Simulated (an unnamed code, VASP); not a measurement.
# WO3 in two plane-wave programs

Wanted: the spread between two codes on one cell, functional and k mesh. The cell is taken from a series of runs on this material, whose earlier steps may have relaxed, scaled, displaced or heated it; both programs get it as it stands.

Method: plane waves, with VASP 6.6.1 beside it; PBEsol, in the unnamed code.

### Step 1. The starting structure

The structure is cubic, space group Pm-3m (No. 221). Conventional cell: a = 3.799 Å, b = 3.799 Å, c = 3.799 Å, α = 90.00°, β = 90.00°, γ = 90.00°. Nearest to W lie 6 O at 1.90 Å. Nearest to O lie 2 W at 1.90 Å. Farther neighbours and most contacts between anions are not listed.

### Step 2. VASP: zone-centre phonons, PBEsol

Second derivatives magnify differences that forces hide, and they need a tight electronic threshold.

Lines of VASP's logs that name or quote its potential files are left out.

INCAR

```
SYSTEM = WO3
PREC = Accurate
ENCUT = 600
EDIFF = 1E-08
NELM = 120
ISMEAR = 0
SIGMA = 0.01
LREAL = .FALSE.
ALGO = Normal
GGA = PS
NBANDS = 18
LASPH = .TRUE.
LORBIT = 11
LWAVE = .FALSE.
LCHARG = .FALSE.
ISIF = 2
IBRION = 8
LEPSILON = .TRUE.
GGA_COMPAT = .FALSE.
EFERMI = MIDGAP
KPAR = 2
```

POSCAR

```
WO3
1.0
    3.7993386601      0.0000000000      0.0000000000
    0.0000000000      3.7993386601      0.0000000000
    0.0000000000      0.0000000000      3.7993386601
W O
1 3
Direct
    0.0000000000      0.0000000000      0.0000000000
    0.0000000000      0.0000000000      0.5000000000
    0.0000000000      0.5000000000      0.0000000000
    0.5000000000      0.0000000000      0.0000000000
```

KPOINTS

```
Automatic mesh
0
Gamma
10 10 10
0 0 0
```

Potentials, in the order of the species: W and O (PBE family, release 64).

Run with:

```console
mpirun -np 2 vasp_std
```

Numbers of over 12 decimals in the logs are rounded to 6 here.

Output:

```text
[banner, memory and clock lines left out]
running    2 mpi-ranks, on    1 nodes
 distrk:  each k-point on    1 cores,    2 groups
 distr:  one band on    1 cores,    1 groups

 POSCAR found type information on POSCAR W O
 POSCAR found :  2 types and       4 ions
|                                                                             |
|               ----> ADVICE to this user running VASP <----                  |
|                                                                             |
|     You enforced a specific xc type in the INCAR file but a different       |
|     [... a line on the potential file left out ...]
|     I HOPE YOU KNOW WHAT YOU ARE DOING!                                     |
|                                                                             |

 LDA part: xc-table for (Slater+PW92), standard interpolation
 POSCAR, INCAR and KPOINTS ok, starting setup
 FFT: planning ... GRIDC
 FFT: planning ... GRID_SOFT
 FFT: planning ... GRID
 WAVECAR not read
 entering main loop
       N       E                     dE             d eps       ncg     rms          rms(c)
DAV:   1     0.154735309913E+03    0.15474E+03   -0.13988E+04  2040   0.138E+03
DAV:   2    -0.366690961727E+02   -0.19140E+03   -0.18587E+03  2638   0.338E+02
DAV:   3    -0.466983470754E+02   -0.10029E+02   -0.99808E+01  2364   0.768E+01
DAV:   4    -0.467879965327E+02   -0.89649E-01   -0.89579E-01  2482   0.810E+00
DAV:   5    -0.467886500447E+02   -0.65351E-03   -0.65344E-03  2344   0.669E-01    0.537E+01
DAV:   6    -0.384164292692E+02    0.83722E+01   -0.40002E+01  2534   0.426E+01    0.138E+01
DAV:   7    -0.380784388537E+02    0.33799E+00   -0.44031E+00  2358   0.162E+01    0.159E+01
DAV:   8    -0.380266422408E+02    0.51797E-01   -0.14118E+00  2646   0.837E+00    0.799E+00
DAV:   9    -0.378812727111E+02    0.14537E+00   -0.27528E-01  2626   0.384E+00    0.180E+00
DAV:  10    -0.378744489254E+02    0.68238E-02   -0.13368E-02  2212   0.834E-01    0.462E-01
DAV:  11    -0.378724217291E+02    0.20272E-02   -0.45683E-03  2690   0.460E-01    0.888E-02
DAV:  12    -0.378724293719E+02   -0.76429E-05   -0.61572E-04  2300   0.181E-01    0.817E-02
DAV:  13    -0.378724442990E+02   -0.14927E-04   -0.18616E-05  2306   0.423E-02    0.327E-02
DAV:  14    -0.378724573221E+02   -0.13023E-04   -0.13022E-05  2088   0.228E-02    0.204E-02
DAV:  15    -0.378724576792E+02   -0.35711E-06   -0.28504E-07  2516   0.483E-03    0.454E-03
DAV:  16    -0.378724576947E+02   -0.15491E-07   -0.11408E-07  2134   0.297E-03    0.508E-04
DAV:  17    -0.378724577146E+02   -0.19846E-07   -0.35421E-09  1438   0.561E-04    0.107E-03
DAV:  18    -0.378724577113E+02    0.32339E-08   -0.95095E-10  1282   0.299E-04
   1 F= -.37872458E+02 E0= -.37872458E+02  d E =0.000000E+00
 Linear response reoptimize wavefunctions to high precision
DAV:   1    -0.378724577127E+02   -0.13363E-08   -0.17295E-10  1270   0.106E-04
DAV:   2    -0.378724577127E+02   -0.15007E-10   -0.16464E-11  1136   0.388E-05
 Linear response G [H, r] |phi>, progress :
  Direction:   1
       N       E                     dE             d eps       ncg     rms
RMM:   1    -0.749272872814E+02   -0.74927E+02    0.19456E+02  3977   0.935E+01
RMM:   2    -0.771517658840E+02   -0.22245E+01   -0.53792E+00  3234   0.185E+01
RMM:   3    -0.772797151665E+02   -0.12795E+00   -0.12440E-01  3273   0.199E+00
RMM:   4    -0.772821414528E+02   -0.24263E-02   -0.37655E-03  3352   0.324E-01
RMM:   5    -0.772822215962E+02   -0.80143E-04   -0.12227E-04  3370   0.515E-02
RMM:   6    -0.772822243698E+02   -0.27736E-05   -0.38777E-06  3353   0.883E-03
RMM:   7    -0.772822244168E+02   -0.46961E-07    0.20866E-06  3151   0.179E-03
RMM:   8    -0.772822244288E+02   -0.12040E-07    0.22723E-06  2715   0.558E-04
RMM:   9    -0.772822244504E+02   -0.21521E-07   -0.20312E-07  2201   0.343E-04
RMM:  10    -0.772822244367E+02    0.13698E-07   -0.20259E-05  1972   0.313E-04
RMM:  11    -0.772822245247E+02   -0.88030E-07    0.55882E-05  1840   0.311E-04
RMM:  12    -0.772822244102E+02    0.11453E-06    0.11987E-05  1761   0.310E-04
RMM:  13    -0.772822244755E+02   -0.65298E-07    0.94330E-06  1687   0.309E-04
 Linear response G [H, r] |phi>, progress :
  Direction:   2
       N       E                     dE             d eps       ncg     rms
RMM:   1    -0.978867290042E+02   -0.97887E+02    0.96571E+00  4371   0.941E+01
RMM:   2    -0.962571613324E+02    0.16296E+01   -0.53918E+00  3149   0.218E+01
RMM:   3    -0.963959265970E+02   -0.13877E+00   -0.13257E-01  3179   0.213E+00
RMM:   4    -0.963989843147E+02   -0.30577E-02   -0.42885E-03  3297   0.362E-01
RMM:   5    -0.963990614915E+02   -0.77177E-04   -0.15560E-04  3370   0.551E-02
RMM:   6    -0.963990613936E+02    0.97957E-07   -0.85860E-06  3360   0.923E-03
RMM:   7    -0.963990614053E+02   -0.11766E-07   -0.25827E-06  3264   0.187E-03
[...]
Linear response to external field (no local field effect), progress :
  Direction:   3
       N       E                     dE             d eps       ncg     rms          rms(c)
RMM:   1    -0.231363045651E+01   -0.23136E+01   -0.16319E+01  3681   0.709E+00
RMM:   2    -0.235699550361E+01   -0.43365E-01   -0.49961E-02  3131   0.124E+00
RMM:   3    -0.235824168190E+01   -0.12462E-02   -0.15547E-03  3100   0.136E-01
[...]
RMM:  10    -0.146353211651E+01   -0.13424E-04   -0.82563E-08  7171   0.165E-03    0.194E-04
RMM:  11    -0.146352950445E+01    0.26121E-05    0.10983E-08  7363   0.374E-04    0.724E-05
RMM:  12    -0.146353014240E+01   -0.63796E-06   -0.11427E-08  5853   0.131E-04    0.167E-05
RMM:  13    -0.146352962381E+01    0.51859E-06   -0.19633E-08  3276   0.554E-05    0.426E-06
 change of polarisation eV/A/(eV/A) component  2 :    -0.344     2.831    -0.533
 dielectric tensor                  component  2 :    -1.135    10.340    -1.758
 Linear response to external field, progress :
  Direction:   3
       N       E                     dE             d eps       ncg     rms          rms(c)
RMM:   1    -0.141038309951E+01   -0.14104E+01   -0.97842E+00  8558   0.528E+00
RMM:   2    -0.144380285919E+01   -0.33420E-01   -0.33805E-02  7055   0.989E-01    0.125E+00
RMM:   3    -0.142943588381E+01    0.14367E-01   -0.20539E-02  7230   0.838E-01    0.737E-01
RMM:   4    -0.145460966940E+01   -0.25174E-01   -0.21510E-02  7165   0.891E-01    0.143E-01
RMM:   5    -0.146136422967E+01   -0.67546E-02   -0.56325E-04  6835   0.157E-01    0.435E-02
RMM:   6    -0.146291327563E+01   -0.15490E-02   -0.45129E-05  7284   0.532E-02    0.153E-02
RMM:   7    -0.146328545566E+01   -0.37218E-03   -0.72933E-06  6982   0.186E-02    0.274E-03
RMM:   8    -0.146347589767E+01   -0.19044E-03   -0.91858E-07  7486   0.507E-03    0.150E-03
RMM:   9    -0.146351942060E+01   -0.43523E-04   -0.23342E-07  7166   0.168E-03    0.893E-04
RMM:  10    -0.146353287080E+01   -0.13450E-04   -0.80408E-08  7154   0.165E-03    0.194E-04
RMM:  11    -0.146353027185E+01    0.25990E-05    0.17955E-08  7366   0.374E-04    0.723E-05
RMM:  12    -0.146353090573E+01   -0.63388E-06    0.98095E-09  5838   0.131E-04    0.167E-05
RMM:  13    -0.146353038972E+01    0.51601E-06   -0.12057E-08  3291   0.555E-05    0.426E-06
 change of polarisation eV/A/(eV/A) component  3 :    -0.297    -0.580     2.831
 dielectric tensor                  component  3 :    -0.979    -1.913    10.340
 Linear response DOF=           3
 Linear response progress:
  Degree of freedom:   1/  3
       N       E                     dE             d eps       ncg     rms          rms(c)
RMM:   1    -0.117914880991E+00   -0.11791E+00   -0.10472E-01  9824   0.224E+00
RMM:   2    -0.111061402242E+00    0.68535E-02   -0.43378E-03  6898   0.535E-01    0.217E-01
RMM:   3    -0.109977739226E+00    0.10837E-02   -0.41205E-04  6944   0.129E-01    0.125E-01
RMM:   4    -0.109635194727E+00    0.34254E-03   -0.56670E-04  6857   0.147E-01    0.202E-02
RMM:   5    -0.109708994408E+00   -0.73800E-04   -0.27344E-06  7224   0.166E-02    0.664E-03
RMM:   6    -0.109736258059E+00   -0.27264E-04   -0.28081E-06  7346   0.557E-03    0.754E-04
RMM:   7    -0.109732081818E+00    0.41762E-05   -0.27761E-08  7388   0.104E-03    0.582E-04
RMM:   8    -0.109729489725E+00    0.25921E-05    0.12935E-08  7311   0.770E-04    0.969E-05
RMM:   9    -0.109729464383E+00    0.25342E-07   -0.20292E-08  7511   0.144E-04    0.443E-05
RMM:  10    -0.109729490635E+00   -0.26252E-07   -0.12506E-09  7507   0.765E-05    0.168E-05
RMM:  11    -0.109729509811E+00   -0.19176E-07    0.56520E-09  7770   0.326E-05    0.953E-06
RMM:  12    -0.109729500908E+00    0.89023E-08   -0.42025E-09  7289   0.240E-05    0.104E-06
 first order change of Fermi-energy   0.10303E-02
 force on displaced ion       1 direction 1 :   9.588   0.000  -0.000
 Born effective charge ion    1 direction 1 :  13.916   0.000   0.000
 Linear response progress:
  Degree of freedom:   2/  3
       N       E                     dE             d eps       ncg     rms          rms(c)
RMM:   1    -0.369669813496E+00   -0.36967E+00    0.21288E-01 14508   0.336E+00
RMM:   2    -0.364771852469E+00    0.48980E-02   -0.71484E-03 11799   0.451E-01    0.109E-01
RMM:   3    -0.366010878500E+00   -0.12390E-02   -0.50413E-04 11148   0.122E-01    0.543E-02
RMM:   4    -0.367324266184E+00   -0.13134E-02   -0.25935E-04 10956   0.957E-02    0.135E-02
RMM:   5    -0.367401388130E+00   -0.77122E-04   -0.13903E-05 12339   0.210E-02    0.300E-03
RMM:   6    -0.367368382452E+00    0.33006E-04   -0.49589E-07 12084   0.476E-03    0.615E-04
RMM:   7    -0.367373788897E+00   -0.54064E-05   -0.65298E-08 12600   0.105E-03    0.210E-04
RMM:   8    -0.367374288016E+00   -0.49912E-06    0.11577E-08 12568   0.313E-04    0.812E-05
RMM:   9    -0.367373158712E+00    0.11293E-05   -0.34878E-09 11883   0.150E-04    0.448E-05
RMM:  10    -0.367373678692E+00   -0.51998E-06   -0.65222E-10 11982   0.760E-05    0.821E-06
RMM:  11    -0.367373694655E+00   -0.15963E-07   -0.20608E-09 13347   0.198E-05    0.455E-06
RMM:  12    -0.367373679446E+00    0.15209E-07   -0.12301E-09 12328   0.157E-05    0.174E-06
RMM:  13    -0.367373667764E+00    0.11682E-07   -0.47611E-09 11262   0.973E-06    0.673E-07
RMM:  14    -0.367373668365E+00   -0.60101E-09   -0.37792E-09  8171   0.882E-06    0.624E-08
 first order change of Fermi-energy  -0.37981E-04
 force on displaced ion       2 direction 1 :  -4.058   0.000   0.000
 Born effective charge ion    2 direction 1 :  -1.868   0.000   0.000
 Linear response progress:
  Degree of freedom:   3/  3
       N       E                     dE             d eps       ncg     rms          rms(c)
RMM:   1    -0.380651130912E+00   -0.38065E+00    0.35097E-01  8545   0.358E+00
RMM:   2    -0.377822266581E+00    0.28289E-02   -0.64589E-03  6763   0.588E-01    0.257E-01
RMM:   3    -0.378979241624E+00   -0.11570E-02   -0.18336E-03  6465   0.242E-01    0.142E-01
RMM:   4    -0.381337510541E+00   -0.23583E-02   -0.15566E-03  6915   0.209E-01    0.375E-02
RMM:   5    -0.381343008948E+00   -0.54984E-05   -0.42932E-05  6990   0.431E-02    0.635E-03
RMM:   6    -0.381404659378E+00   -0.61650E-04   -0.26670E-06  7545   0.738E-03    0.241E-03
RMM:   7    -0.381420495039E+00   -0.15836E-04    0.74635E-08  7392   0.231E-03    0.120E-03
RMM:   8    -0.381416482473E+00    0.40126E-05   -0.59345E-08  7313   0.127E-03    0.136E-04
RMM:   9    -0.381417147572E+00   -0.66510E-06   -0.32282E-09  7256   0.229E-04    0.528E-05
RMM:  10    -0.381417027349E+00    0.12022E-06   -0.80615E-11  7499   0.898E-05    0.211E-05
RMM:  11    -0.381417024352E+00    0.29980E-08    0.14409E-09  7470   0.335E-05    0.174E-05
 first order change of Fermi-energy  -0.18068E-02
 force on displaced ion       2 direction 3 :   0.000  -0.000 -12.199
 Born effective charge ion    2 direction 3 :   0.000   0.000 -10.196
 Born effective charges drift removed
 Linear response finished
```

### Going back: too coarse a k mesh for the dielectric tensor

The dielectric tensor of VASP's phonon run in step 2 comes from a 10×10×10 mesh. It converges far more slowly with the k mesh than the energy does, because the transitions with the least energy weigh most and often lie in a small part of the zone. VASP doesn't warn of that, so only denser meshes can show it.

The rerun has a denser mesh (without the modes, to save time). Changes to INCAR:

```diff
-IBRION = 8
-KPAR = 2
+KPAR = 8
```

KPOINTS:

```
Automatic mesh
0
Gamma
20 20 20
0 0 0
```

KPAR shares the k points among the ranks. The runs of the test:

| run | k mesh | ε∞ xx |
| --- | --- | --- |
| first run | 10×10×10 | 10.340 |
| the same again | 10×10×10 | 10.340 |
| test | 15×15×15 | 10.005 |
| rerun | 20×20×20 | 9.974 |

The last two rows agree within 0.031 in ε∞, so these results are converged in this setting to about that. The first run was on 2 MPI ranks of Intel Xeon 6975P-C (Granite Rapids), shared host. The new runs used another build of VASP 6.6.1, on 8 MPI ranks of AMD EPYC (Zen 3) in a virtual machine, shared host.

ε∞ xx goes from 10.340 to 9.974 (-3.5 %). The new values replace the first ones. The other numbers above are still those of the first settings.

(Continued in part 2 of 3.)

[Lines on the potential files, build, host, timing and source positions are cut from VASP's logs without a mark.]

[Logs are printed without paths, hosts, clocks, repeated set-up lines and the standing remarks that a program may print on its own settings, such as how far it seeks lower states.]

[Hosts, paths, dates, database ids (printed as entryN), source tags and the programs' standing remarks are cut or masked in the printed files.]

[VASP runs that did not converge can be left out without a line of their own.]
